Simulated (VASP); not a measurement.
# SiC (F-43m) in VASP: a series of runs

Runs on SiC. Level: r2SCAN. Tasks: dielectric tensor.

Program: VASP 6.6.1. These are calculated values, not measurements. Logs are shortened: lines on timing, memory, paths and dates and some standing lists are left out, and cuts for length are marked.

## Step 1: The cell of the first run

It takes space group F-43m (No. 216, cubic). The conventional cell has a = 4.182 Å, b = 4.182 Å, c = 4.182 Å, α = 90.00°, β = 90.00°, γ = 90.00°. Within 2.4 Å of Si (site symmetry -43m) lie 4 C at 1.81 Å. C (site symmetry -43m) has 4 Si at 1.81 Å within 2.4 Å.

## Step 2: Dielectric tensor, r2SCAN (strain -4.0%)

File INCAR:

```
SYSTEM = SiC
PREC = Accurate ; ENCUT = 520
EDIFF = 1E-8 ; ISMEAR = 0
SIGMA = 0.01 ; LREAL = .FALSE.
LASPH = .TRUE. ; NELM = 80
ALGO = Normal ; ISIF = 2
LWAVE = .FALSE. ; LCHARG = .FALSE.
METAGGA = R2SCAN ; LMIXTAU = .TRUE.
LCALCEPS = .TRUE.
```

File KPOINTS:

```
Automatic mesh
0
G
  8 8 8
  0 0 0
```

File POSCAR:

```
SiC
1.0
    0.0000000000      2.0909302570      2.0909302570
    2.0909302570      0.0000000000      2.0909302570
    2.0909302570      2.0909302570      0.0000000000
Si C
1 1
Direct
    0.0000000000      0.0000000000      0.0000000000
    0.2500000000      0.2500000000      0.2500000000
```

Potentials or basis: VASP PAW PBE potentials, release 64 (Si, C).

Run with:

```
> cat potpaw_PBE.64/Si/POTCAR potpaw_PBE.64/C/POTCAR > POTCAR
> mpirun -np 1 vasp_std > vasp.out
```

OUTCAR:

```text
SYSTEM = SiC
   PREC = Accurate
   ENCUT = 520
   EDIFF = 1E-8
   ISMEAR = 0
   LREAL = .FALSE.
   LASPH = .TRUE.
   NELM = 80
   ISIF = 2
   METAGGA = R2SCAN

 ion  position               nearest neighbor table
   1  0.000  0.000  0.000-   2 1.81   2 1.81   2 1.81   2 1.81
   2  0.250  0.250  0.250-   1 1.81   1 1.81   1 1.81   1 1.81

  LATTYP: Found a face centered cubic cell.
 ALAT       =     4.1818605140

  Lattice vectors:

 A1 = (   0.0000000000,   2.0909302570,   2.0909302570)
 A2 = (   2.0909302570,   0.0000000000,   2.0909302570)
 A3 = (   2.0909302570,   2.0909302570,   0.0000000000)

Analysis of symmetry for initial positions (statically):
=====================================================================
 Subroutine PRICEL returns:
 Original cell was already a primitive cell.

 Routine SETGRP: Setting up the symmetry group for a
 face centered cubic supercell.

 Subroutine GETGRP returns: Found 24 space group operations
 (whereof 24 operations were pure point group operations)
 out of a pool of 48 trial point group operations.

The static configuration has the point symmetry T_d .

Analysis of symmetry for dynamics (positions and initial velocities):
=====================================================================
 Subroutine PRICEL returns:
 Original cell was already a primitive cell.

 Routine SETGRP: Setting up the symmetry group for a
 face centered cubic supercell.

 Subroutine GETGRP returns: Found 24 space group operations
 (whereof 24 operations were pure point group operations)
 out of a pool of 48 trial point group operations.

The dynamic configuration has the point symmetry T_d .

 Subroutine INISYM returns: Found 24 space group operations
 (whereof 24 operations are pure point group operations),
 and found     1 'primitive' translations

----------------------------------------------------------------------------------------

                                     Primitive cell

  volume of cell :      18.2830

  direct lattice vectors                    reciprocal lattice vectors
     0.000000000  2.090930257  2.090930257    -0.239128014  0.239128014  0.239128014
     2.090930257  0.000000000  2.090930257     0.239128014 -0.239128014  0.239128014
     2.090930257  2.090930257  0.000000000     0.239128014  0.239128014 -0.239128014

  length of vectors
     2.957021927  2.957021927  2.957021927     0.414181870  0.414181870  0.414181870

  position of ions in fractional coordinates (direct lattice)
     0.000000000  0.000000000  0.000000000
     0.250000000  0.250000000  0.250000000

  ion indices of the primitive-cell ions
   primitive index   ion index
                 1           1
                 2           2

----------------------------------------------------------------------------------------

 KPOINTS: Automatic mesh

Automatic generation of k-mesh.
 Grid dimensions read from file:
 generate k-points for:    8    8    8

 Generating k-lattice:

  Cartesian coordinates                     Fractional coordinates (reciprocal lattice)
    -0.029891002  0.029891002  0.029891002     0.125000000  0.000000000  0.000000000
     0.029891002 -0.029891002  0.029891002     0.000000000  0.125000000  0.000000000
     0.029891002  0.029891002 -0.029891002     0.000000000  0.000000000  0.125000000

  Length of vectors
     0.051772734  0.051772734  0.051772734

  Shift w.r.t. Gamma in fractional coordinates (k-lattice)
     0.000000000  0.000000000  0.000000000

 Subroutine IBZKPT returns following result:
 ===========================================

 Found     29 irreducible k-points:

 Following reciprocal coordinates:
            Coordinates               Weight
  0.000000  0.000000  0.000000      1.000000
  0.125000  0.000000  0.000000      8.000000
  0.250000  0.000000  0.000000      8.000000
  0.375000  0.000000  0.000000      8.000000
  0.500000  0.000000  0.000000      4.000000
  0.125000  0.125000  0.000000      6.000000
[... 16 lines left out ...]
  0.500000  0.250000  0.125000     48.000000
 -0.375000  0.250000  0.125000     24.000000
 [... further k-points ...]
   k-points           NKPTS =     29   k-points in BZ     NKDIM =     29   number of bands    NBANDS=      8
   number of dos      NEDOS =    301   number of ions     NIONS =      2
   total plane-waves  NPLWV =  13824
   dimension x,y,z NGX =    24 NGY =   24 NGZ =   24
   dimension x,y,z NGXF=    48 NGYF=   48 NGZF=   48
   ions per type =               1   1
   NGX,Y,Z   is equivalent  to a cutoff of  13.49, 13.49, 13.49 a.u.
   NGXF,Y,Z  is equivalent  to a cutoff of  26.99, 26.99, 26.99 a.u.
 SYSTEM =  SiC
   PREC   = accura    normal or accurate (medium, high low for compatibility)
   ISTART =      0    job   : 0-new  1-cont  2-samecut
   ICHARG =      2    charge: 1-file 2-atom 10-const
   ISPIN  =      1    spin polarized calculation?
   LNONCOLLINEAR =      F non collinear calculations
   LSORBIT =      F    spin-orbit coupling
   LASPH  =      T    aspherical Exc in radial PAW
   ENCUT  =  520.0 eV  38.22 Ry    6.18 a.u.   5.50  5.50  5.50*2*pi/ulx,y,z
   NELM   =     80;   NELMIN=  2; NELMDL= -5     # of ELM steps
   EDIFF  = 0.1E-07   stopping-criterion for ELM
   LREAL  =      F    real-space projection
   EDIFFG = 0.1E-06   stopping-criterion for IOM
   NSW    =      0    number of steps for IOM
   IBRION =     -1    ionic relax: 0-MD 1-quasi-New 2-CG
   NFREE  =      0    steps in history (QN), initial steepest desc. (CG)
   ISIF   =      2    stress and relaxation
   ISYM   =      2    0-nonsym 1-usesym 2-fastsym
   POTIM  = 0.5000    time-step for ionic-motion
   TEBEG  =    0.0;   TEEND  =   0.0 temperature during run
   PSTRESS=    0.0 pullay stress
   NELECT =       8.0000    total number of electrons
   NUPDOWN=      -1.0000    fix difference up-down
   EMIN   =  10.00;   EMAX   =-10.00  energy-range for DOS
   EFERMI =   0.00;   METHOD = LEGACY
   ISMEAR =     0;   SIGMA  =   0.01  broadening in eV -4-tet -1-fermi 0-gaus
   EFERMI_NEDOS =   21; number of points for ismear=-14 and -15
   IALGO  =     38    algorithm
   IMIX   =      4    mixing-type and parameters
     AMIX     =   0.40;   BMIX     =  1.00
     AMIX_MAG =   1.60;   BMIX_MAG =  1.00
  volume/ion in A,a.u.               =       9.14        61.69
  Fermi-wavevector in a.u.,A,eV,Ry     =   1.242859  2.348663 21.016907  1.544699
  Thomas-Fermi vector in A             =   2.377195
   LORBIT       =      0    0 simple, 1 ext, 2 COOP (PROOUT), +10 PAW based schemes
   METAGGA = R2SCAN    functional components
   LHFCALC =     F    Hartree Fock is set to
   AEXX    =    0.0000 exact exchange contribution
   IVDW    =     0    specifies the selected vdW correction
   LEPSILON=     F    determine dielectric tensor
   LRPA    =     F    only Hartree local field effects (RPA)
   LRPA       =     F
 non-spin polarized calculation
 Gauss-broadening in eV      SIGMA  =   0.01
  energy-cutoff  :      520.00
  volume of cell :       18.28
 maximum number of plane-waves:       531
 NGX is ok and might be reduce to    24
   NGX = 11   NGY = 11   NGZ = 11

 number of electron       8.0000000 magnetization

 Free energy of the ion-electron system (eV)
  ---------------------------------------------------
  ext. energy  EPLUGINS =         0.00000000
  ---------------------------------------------------
  free energy    TOTEN  =       -19.09117754 eV

  energy without entropy =      -19.09117754  energy(sigma->0) =      -19.09117754

 E-fermi :   9.4800     XC(G=0): -12.4980

 val. band max:        9.4241228741   @ k =   0.0000   0.0000   0.0000
 cond. band min:   10000.0000000000   @ k =   0.0000   0.0000   0.0000
 fundamental gap:   9990.5758771259
 Fermi energy:         9.4800157958

 k-point     1 :       0.0000    0.0000    0.0000
  band No.  band energies     occupation
      1      -7.7737      2.00000
      2       9.4238      2.00000
      3       9.4239      2.00000
      4       9.4241      2.00000
      5   10000.0000      0.00000
      6   10000.0000      0.00000
      7   10000.0000      0.00000
      8   10000.0000      0.00000
[... 243 lines left out ...]
 k-point    24 :      -0.3750    0.2500    0.1250
  band No.  band energies     occupation
      1      -2.9366      2.00000
      2       0.7545      2.00000
      3       5.3835      2.00000
      4       6.9121      2.00000
      5   10000.0000      0.00000
      6   10000.0000      0.00000
      7   10000.0000      0.00000
      8   10000.0000      0.00000

 [... further k-points ...]

------------------------ aborting loop because EDIFF is reached ----------------------------------------

            Ionic dipole moment: p[ion]=(     4.18186     4.18186     4.18186 ) |e| Angst

 Total electronic dipole moment: p[elc]=(     0.00147     0.00147     0.00676 ) |e| Angst

 MACROSCOPIC STATIC DIELECTRIC TENSOR (including local field effects)
 ------------------------------------------------------
           6.239625     0.000000    -0.000000
           0.000000     6.239625     0.000000
          -0.000000     0.000000     6.239625
 ------------------------------------------------------

 PIEZOELECTRIC TENSOR (including local field effects) (e Angst)
          XX          YY          ZZ          XY          YZ          ZX
  --------------------------------------------------------------------------------
  x    -0.00000     0.00000     0.00000    -0.00000    -1.16444    -0.00000
  y    -0.00000     0.00000    -0.00000     0.00000     0.00000    -1.16444
  z    -0.00000    -0.00000     0.00000    -1.16444    -0.00000     0.00000

 PIEZOELECTRIC TENSOR (including local field effects) (C/m^2)
          XX          YY          ZZ          XY          YZ          ZX
  --------------------------------------------------------------------------------
  x    -0.00000     0.00000     0.00000    -0.00000    -1.02042    -0.00000
  y    -0.00000     0.00000    -0.00000     0.00000     0.00000    -1.02042
  z    -0.00000    -0.00000     0.00000    -1.02042    -0.00000     0.00000

 BORN EFFECTIVE CHARGES (including local field effects) (in |e|, cummulative output)
 ---------------------------------------------------------------------------------
 ion    1
    1     2.78549     0.00000     0.00000
    2     0.00000     2.78549     0.00000
    3    -0.00000     0.00000     2.78549
 ion    2
    1    -2.78549    -0.00000    -0.00000
    2     0.00000    -2.78549     0.00000
    3     0.00000     0.00000    -2.78549

  FORCE on cell =-STRESS in cart. coord.  units (eV):
  Direction    XX          YY          ZZ          XY          YZ          ZX
  --------------------------------------------------------------------------------------
  -------------------------------------------------------------------------------------
  Total        3.9855338      3.9855338      3.9855338      0.0000000      0.0000000      0.0000000
  in kB      349.2596717    349.2596717    349.2596717      0.0000000      0.0000000      0.0000000
  external PRESSURE =     349.2596717 kB  Pullay stress =       0.0000000 kB

 VOLUME and BASIS-vectors are now :
 -----------------------------------------------------------------------------
  energy-cutoff  :      520.00
  volume of cell :       18.28
      direct lattice vectors                 reciprocal lattice vectors
     0.000000000  2.090930257  2.090930257    -0.239128014  0.239128014  0.239128014
     2.090930257  0.000000000  2.090930257     0.239128014 -0.239128014  0.239128014
     2.090930257  2.090930257  0.000000000     0.239128014  0.239128014 -0.239128014

 POSITION                                       TOTAL-FORCE (eV/Angst)
 -----------------------------------------------------------------------------------
      0.00000      0.00000      0.00000         0.000000      0.000000      0.000000
      1.04547      1.04547      1.04547        -0.000000     -0.000000     -0.000000
 -----------------------------------------------------------------------------------
    total drift:                                0.000000      0.000000      0.000000

  FREE ENERGIE OF THE ION-ELECTRON SYSTEM (eV)
  ---------------------------------------------------
  free  energy   TOTEN  =       -19.0911775403 eV

  energy  without entropy=      -19.0911775403  energy(sigma->0) =      -19.09117754
```

Run time: 29 min. Hardware: 1 thread of AMD EPYC 7R43 (Zen 3), shared host; peak memory 0.19 GiB.

What came out:

| Item | Value |
| --- | --- |
| Band gap on the k mesh | 1.63 eV (least direct gap 5.21 eV) |
| Electronic dielectric tensor (diagonal) | 6.24 |
| Born charges (mean of the diagonal) | Si +2.79; C -2.79 e |

Electronic dielectric tensor:
```
6.24 0.00 0.00
0.00 6.24 0.00
0.00 0.00 6.24
```

Born effective charge tensors (e):
atom 1, Si
```
2.79 0.00 0.00
0.00 2.79 0.00
0.00 0.00 2.79
```
atom 2, C
```
-2.79  0.00  0.00
 0.00 -2.79  0.00
 0.00  0.00 -2.79
```

Dipole moments of the cell (e·Å, modulo the quantum; the electronic one includes what the last applied field induces): ionic 4.182, 4.182, 4.182; electronic 0.001, 0.001, 0.007

Caveat: the cell differs from its parent crystal (strain -4.0%); the PAW data sets were made with another functional, which shifts forces and pressure a little. A k mesh can miss the band edges.

(Continued in part 2 of 2.)

Where the log of VASP gives a gap of about 10000 eV, its empty bands hold a placeholder energy. The results here don't use that gap.

Checking the settings:

The output of one of the VASP runs behind these results (SiC, r2SCAN, 8×8×8 mesh) holds a warning:

```
One or more components of EFIELD_PEAD are too large for comfort. In
all probability, you are too near to the onset of Zener tunneling.
Possible SOLUTIONS:
) Choose a smaller electric field.
) Use a less dense grid of k-points.
```

The finite field is too strong for this gap and k mesh. Near the onset of Zener tunnelling the polarised state is no longer stable, and the response needn't be linear. A weaker field also needs a tight EDIFF, as the signal shrinks with it.

The run was repeated with this line in the INCAR, all else as before:

```
EFIELD_PEAD = 0.002 0.002 0.002
```

The warning no longer appears.

|  | first run | second run |
| --- | --- | --- |
| electronic dielectric constant, mean of the diagonal | 6.24 | 6.44 |
| largest Born charge in size, mean of the diagonal (e) | 2.79 | 2.89 |

With the change the largest Born charge rises by 0.10 e and the dielectric constant rises by 0.20 (3.2 %). The weaker field's signal is nearer the noise of the electronic convergence, so the difference is a guide to the uncertainty rather than a correction.

Both runs used VASP 6.6.1, the later one in a build with local bug fixes that don't change this comparison. The second took 293 s on one core of an Intel Xeon 6975P-C, on a shared host.
